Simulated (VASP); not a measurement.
# Bi in VASP: a series of runs

The runs below take Bi through relaxation of cell and atoms, with PBEsol, LDA.

Everything below comes from runs of VASP 6.6.1. Logs are shortened: lines on timing, memory, paths and dates and some standing lists are left out, and cuts for length are marked.

## (1) The cell of the first run

The cell holds a slab with vacuum, 2 atoms: a = 4.350 Å, b = 4.350 Å, c = 27.053 Å, α = 90.00°, β = 90.00°, γ = 120.00°.

## (2) Relaxation of cell and atoms, PBEsol

INCAR reads:

```
SYSTEM = Bi
PREC = Accurate
ENCUT = 600
EDIFF = 1E-6
ISMEAR = -1
SIGMA = 0.02
LREAL = .False.
LASPH = .True.
NELM = 80
ALGO = Normal
ISIF = 3
LWAVE = .False.
LCHARG = .False.
LDIPOL = .True.
IDIPOL = 3
DIPOL = 0.5 0.5 0.344
GGA = PS
IBRION = 2
NSW = 80
EDIFFG = -0.005
```

KPOINTS reads:

```
regular mesh
0
Gamma
  6 6 1
  0 0 0
```

POSCAR reads:

```
Bi
1.0
    4.3503262602      0.0000000000      0.0000000000
   -2.1751631301      3.7674930561      0.0000000000
    0.0000000000      0.0000000000     27.0530695984
Bi
2
Direct
    0.3333333333      0.6666666667      0.3124841456
    0.6666666667      0.3333333333      0.3760342028
```

Potentials or basis: VASP PAW PBE potentials, release 64 (Bi_d).

Launch:

```bash
> cat potpaw_PBE.64/Bi_d/POTCAR > POTCAR
> mpirun -np 1 vasp_std > vasp.out
```

OUTCAR:

```text
SYSTEM = Bi
   PREC = Accurate
   ENCUT = 600
   EDIFF = 1E-6
   ISMEAR = -1
   LREAL = .False.
   LASPH = .True.
   NELM = 80
   ISIF = 3
   GGA = PS
   IBRION = 2
   NSW = 80
   EDIFFG = -0.005

 ion  position               nearest neighbor table
   1  0.333  0.667  0.312-   2 3.04   2 3.04   2 3.04
   2  0.667  0.333  0.376-   1 3.04   1 3.04   1 3.04

  LATTYP: Found a hexagonal cell.
 ALAT       =     4.3503262602
 C/A-ratio  =     6.2186300476

  Lattice vectors:

 A1 = (   4.3503262602,   0.0000000000,   0.0000000000)
 A2 = (  -2.1751631301,   3.7674930561,   0.0000000000)
 A3 = (   0.0000000000,   0.0000000000,  27.0530695984)

Analysis of symmetry for initial positions (statically):
=====================================================================
 Subroutine PRICEL returns:
 Original cell was already a primitive cell.

 Routine SETGRP: Setting up the symmetry group for a
 hexagonal supercell.

 Subroutine GETGRP returns: Found 12 space group operations
 (whereof  6 operations were pure point group operations)
 out of a pool of 24 trial point group operations.

The static configuration has the point symmetry C_3v.
 The point group associated with its full space group is D_3d.

Analysis of symmetry for dynamics (positions and initial velocities):
=====================================================================
 Subroutine PRICEL returns:
 Original cell was already a primitive cell.

 Routine SETGRP: Setting up the symmetry group for a
 hexagonal supercell.

 Subroutine GETGRP returns: Found 12 space group operations
 (whereof  6 operations were pure point group operations)
 out of a pool of 24 trial point group operations.

The dynamic configuration has the point symmetry C_3v.
 The point group associated with its full space group is D_3d.

 Subroutine INISYM returns: Found 12 space group operations
 (whereof  6 operations are pure point group operations),
 and found     1 'primitive' translations

----------------------------------------------------------------------------------------

                                     Primitive cell

  volume of cell :     443.3950

  direct lattice vectors                    reciprocal lattice vectors
     4.350326260  0.000000000  0.000000000     0.229867817  0.132714246  0.000000000
    -2.175163130  3.767493056  0.000000000     0.000000000  0.265428492  0.000000000
     0.000000000  0.000000000 27.053069598     0.000000000  0.000000000  0.036964382

  length of vectors
     4.350326260  4.350326260 27.053069598     0.265428492  0.265428492  0.036964382

  position of ions in fractional coordinates (direct lattice)
     0.333333333  0.666666667  0.312484146
     0.666666667  0.333333333  0.376034203

  ion indices of the primitive-cell ions
   primitive index   ion index
                 1           1
                 2           2

----------------------------------------------------------------------------------------

 KPOINTS: regular mesh

Automatic generation of k-mesh.
 Grid dimensions read from file:
 generate k-points for:    6    6    1

 Generating k-lattice:

  Cartesian coordinates                     Fractional coordinates (reciprocal lattice)
     0.038311303  0.022119041  0.000000000     0.166666667 -0.000000000  0.000000000
     0.000000000  0.044238082  0.000000000     0.000000000  0.166666667  0.000000000
     0.000000000  0.000000000  0.036964382     0.000000000  0.000000000  1.000000000

  Length of vectors
     0.044238082  0.044238082  0.036964382

  Shift w.r.t. Gamma in fractional coordinates (k-lattice)
     0.000000000  0.000000000  0.000000000

 Subroutine IBZKPT returns following result:
 ===========================================

 Found      7 irreducible k-points:

 Following reciprocal coordinates:
            Coordinates               Weight
  0.000000  0.000000  0.000000      1.000000
  0.166667  0.000000  0.000000      6.000000
  0.333333  0.000000  0.000000      6.000000
  0.500000  0.000000  0.000000      3.000000
  0.166667  0.166667  0.000000      6.000000
  0.333333  0.166667  0.000000     12.000000
  0.333333  0.333333  0.000000      2.000000
   k-points           NKPTS =      7   k-points in BZ     NKDIM =      7   number of bands    NBANDS=     19
   number of dos      NEDOS =    301   number of ions     NIONS =      2
   total plane-waves  NPLWV = 279936
   dimension x,y,z NGX =    36 NGY =   36 NGZ =  216
   dimension x,y,z NGXF=    72 NGYF=   72 NGZF=  432
   ions per type =               2
   NGX,Y,Z   is equivalent  to a cutoff of  13.76, 13.76, 13.27 a.u.
   NGXF,Y,Z  is equivalent  to a cutoff of  27.51, 27.51, 26.55 a.u.
 SYSTEM =  Bi
   PREC   = accura    normal or accurate (medium, high low for compatibility)
   ISTART =      0    job   : 0-new  1-cont  2-samecut
   ICHARG =      2    charge: 1-file 2-atom 10-const
   ISPIN  =      1    spin polarized calculation?
   LNONCOLLINEAR =      F non collinear calculations
   LSORBIT =      F    spin-orbit coupling
   LASPH  =      T    aspherical Exc in radial PAW
   ENCUT  =  600.0 eV  44.10 Ry    6.64 a.u.   8.69  8.69 54.03*2*pi/ulx,y,z
   NELM   =     80;   NELMIN=  2; NELMDL= -5     # of ELM steps
   EDIFF  = 0.1E-05   stopping-criterion for ELM
   LREAL  =      F    real-space projection
   EDIFFG = -.5E-02   stopping-criterion for IOM
   NSW    =     80    number of steps for IOM
   IBRION =      2    ionic relax: 0-MD 1-quasi-New 2-CG
   NFREE  =      1    steps in history (QN), initial steepest desc. (CG)
   ISIF   =      3    stress and relaxation
   ISYM   =      2    0-nonsym 1-usesym 2-fastsym
   POTIM  = 0.5000    time-step for ionic-motion
   TEBEG  =    0.0;   TEEND  =   0.0 temperature during run
   PSTRESS=    0.0 pullay stress
   NELECT =      30.0000    total number of electrons
   NUPDOWN=      -1.0000    fix difference up-down
   EMIN   =  10.00;   EMAX   =-10.00  energy-range for DOS
   EFERMI =   0.00;   METHOD = LEGACY
   ISMEAR =    -1;   SIGMA  =   0.02  broadening in eV -4-tet -1-fermi 0-gaus
   EFERMI_NEDOS =   21; number of points for ismear=-14 and -15
   IALGO  =     38    algorithm
   IMIX   =      4    mixing-type and parameters
     AMIX     =   0.40;   BMIX     =  1.00
     AMIX_MAG =   1.60;   BMIX_MAG =  1.00
  volume/ion in A,a.u.               =     221.70      1496.09
  Fermi-wavevector in a.u.,A,eV,Ry     =   0.667091  1.260619  6.054731  0.445010
  Thomas-Fermi vector in A             =   1.741592
   LORBIT       =      0    0 simple, 1 ext, 2 COOP (PROOUT), +10 PAW based schemes
   GGA     = PS    functional components
   LHFCALC =     F    Hartree Fock is set to
   AEXX    =    0.0000 exact exchange contribution
   IVDW    =     0    specifies the selected vdW correction
   LEPSILON=     F    determine dielectric tensor
   LRPA    =     F    only Hartree local field effects (RPA)
 conjugate gradient relaxation of ions
 non-spin polarized calculation
  energy-cutoff  :      600.00
  volume of cell :      443.40
 maximum number of plane-waves:     14841
 NGX is ok and might be reduce to    36
   NGX = 17   NGY = 17   NGZ =109

--------------------------------------- Ionic step        1  -------------------------------------------

 number of electron      29.9999993 magnetization

 Free energy of the ion-electron system (eV)
  ---------------------------------------------------
  ext. energy  EPLUGINS =         0.00000000
  ---------------------------------------------------
  free energy    TOTEN  =        -8.14768408 eV

  energy without entropy =       -8.14768402  energy(sigma->0) =       -8.14768405

------------------------ aborting loop because EDIFF is reached ----------------------------------------

  FORCE on cell =-STRESS in cart. coord.  units (eV):
  Direction    XX          YY          ZZ          XY          YZ          ZX
  --------------------------------------------------------------------------------------
  -------------------------------------------------------------------------------------
  Total       -0.8788800     -0.8788800     -0.4651509      0.0000000      0.0000000      0.0000000
  in kB       -3.1757720     -3.1757720     -1.6807906      0.0000000      0.0000000      0.0000000
  external PRESSURE =      -2.6774449 kB  Pullay stress =       0.0000000 kB
[... 135 lines left out ...]
--------------------------------------- Ionic step        5  -------------------------------------------

 number of electron      30.0000006 magnetization

 dipolmoment           0.000000     -0.000000      0.000006 electrons x Angstroem

 Free energy of the ion-electron system (eV)
  ---------------------------------------------------
  ext. energy  EPLUGINS =         0.00000000
  ---------------------------------------------------
  free energy    TOTEN  =        -8.16586047 eV

  energy without entropy =       -8.16586044  energy(sigma->0) =       -8.16586046

 E-fermi :  -2.1386     XC(G=0):  -2.0997

 val. band max:       -2.4299873595   @ k =   0.0000   0.0000   0.0000
 cond. band min:      -1.8610097498   @ k =   0.0000   0.0000   0.0000
 fundamental gap:      0.5689776096
 Fermi energy:        -2.1385565283

 k-point     1 :       0.0000    0.0000    0.0000
  band No.  band energies     occupation
      1     -25.0829      2.00000
      2     -25.0829      2.00000
      3     -24.9367      2.00000
      4     -24.9367      2.00000
      5     -24.9196      2.00000
      6     -24.7383      2.00000
[... 11 lines left out ...]
     18       0.1761      0.00000
     19       1.3562      0.00000
[... 117 lines left out ...]
      5     -24.8627      2.00000
      6     -24.8627      2.00000
[... 11 lines left out ...]
     18       0.6170      0.00000
     19       3.6710      0.00000

------------------------ aborting loop because EDIFF is reached ----------------------------------------

 vacuum level on the upper side and lower side of the slab       (xc-potential included)        -0.007        -0.007

  FORCE on cell =-STRESS in cart. coord.  units (eV):
  Direction    XX          YY          ZZ          XY          YZ          ZX
  --------------------------------------------------------------------------------------
  -------------------------------------------------------------------------------------
  Total        0.0026263      0.0026263     -0.0053039      0.0000000      0.0000000      0.0000000
  in kB        0.0098884      0.0098884     -0.0199698      0.0000000      0.0000000      0.0000000
  external PRESSURE =      -0.0000644 kB  Pullay stress =       0.0000000 kB

 VOLUME and BASIS-vectors are now :
 -----------------------------------------------------------------------------
  energy-cutoff  :      600.00
  volume of cell :      425.53
      direct lattice vectors                 reciprocal lattice vectors
     4.262767870  0.000000000 -0.000000000     0.234589363  0.135440232  0.000000000
    -2.131383935  3.691665266 -0.000000000     0.000000000  0.270880464  0.000000000
     0.000000000 -0.000000000 27.040779710     0.000000000  0.000000000  0.036981182
[... 8 lines left out ...]
  FREE ENERGIE OF THE ION-ELECTRON SYSTEM (eV)
  ---------------------------------------------------
  free  energy   TOTEN  =        -8.1658604721 eV

  energy  without entropy=       -8.1658604403  energy(sigma->0) =       -8.16586046

 reached required accuracy - stopping structural energy minimisation

 vacuum level on the upper side and lower side of the slab         1.694         1.694
```

It took 4.8 min on 1 thread of AMD EPYC 9R45 (Zen 5), shared host; peak memory 0.62 GiB.

Results:

| Quantity | Value |
| --- | --- |
| Free energy | -8.1659 eV |
| Relaxed cell | a = 4.263 Å, b = 4.263 Å, c = 27.041 Å, α = 90.00°, β = 90.00°, γ = 120.00° |
| Space group after relaxing (to 0.1 Å) | P-3m1 (No. 164) |
| Energy gained by relaxing | 9.1 meV/atom |
| Ionic steps | 5 |

The path:
```
step  energy change (eV)  largest force (eV/Å)  pressure (GPa)  volume (Å³)
   1              0.0000                0.2635           -0.27       443.40
   2             -0.0093                0.3870            0.18       420.03
   3             -0.0156                0.1235           -0.01       428.81
   4             -0.0177                0.0524            0.00       426.90
   5             -0.0182                0.0013            0.00       425.53
```

Final structure:
```
CELL_PARAMETERS angstrom
4.26277 0.00000 0.00000
-2.13138 3.69167 0.00000
0.00000 0.00000 27.04078
ATOMIC_POSITIONS crystal
Bi 0.33333 0.66667 0.31247
Bi 0.66667 0.33333 0.37605
```

Caveat: the PAW data sets were made with another functional, which shifts forces and pressure a little; spin-orbit coupling is left out, which moves the levels of the heavy elements.

[end of part 1 of 2]

A second look at the settings:

A setting needs another look in one of the VASP runs behind these results (Bi, PBEsol, 6×6×1 mesh). ISIF = 3 relaxes the whole cell, including the vector across the vacuum. That length has no physical value to relax to, so the relaxed volume means nothing, and if the vacuum shrinks the periodic images begin to interact. Only the in-plane vectors should relax.

So the calculation was run again with this line in the INCAR, all else as before:

```
LATTICE_CONSTRAINTS = .TRUE. .TRUE. .FALSE.
```

|  | first run | second run |
| --- | --- | --- |
| length of the vector across the vacuum (Å) | 27.041 | 27.053 |
| relaxed length of the first cell vector (Å) | 4.263 | 4.263 |
| relaxed length of the second cell vector (Å) | 4.263 | 4.263 |
| gap on the k mesh (eV) | 0.57 | 0.57 |

The first run's third vector and volume are artefacts of the relaxation. The in-plane vectors agree to 0.002 Å, so those stand.

Both runs used VASP 6.6.1, the later one in a build with local bug fixes that don't change this comparison. The second took 8.6 min on one core of an Intel Xeon Platinum 8259CL, on a shared host.
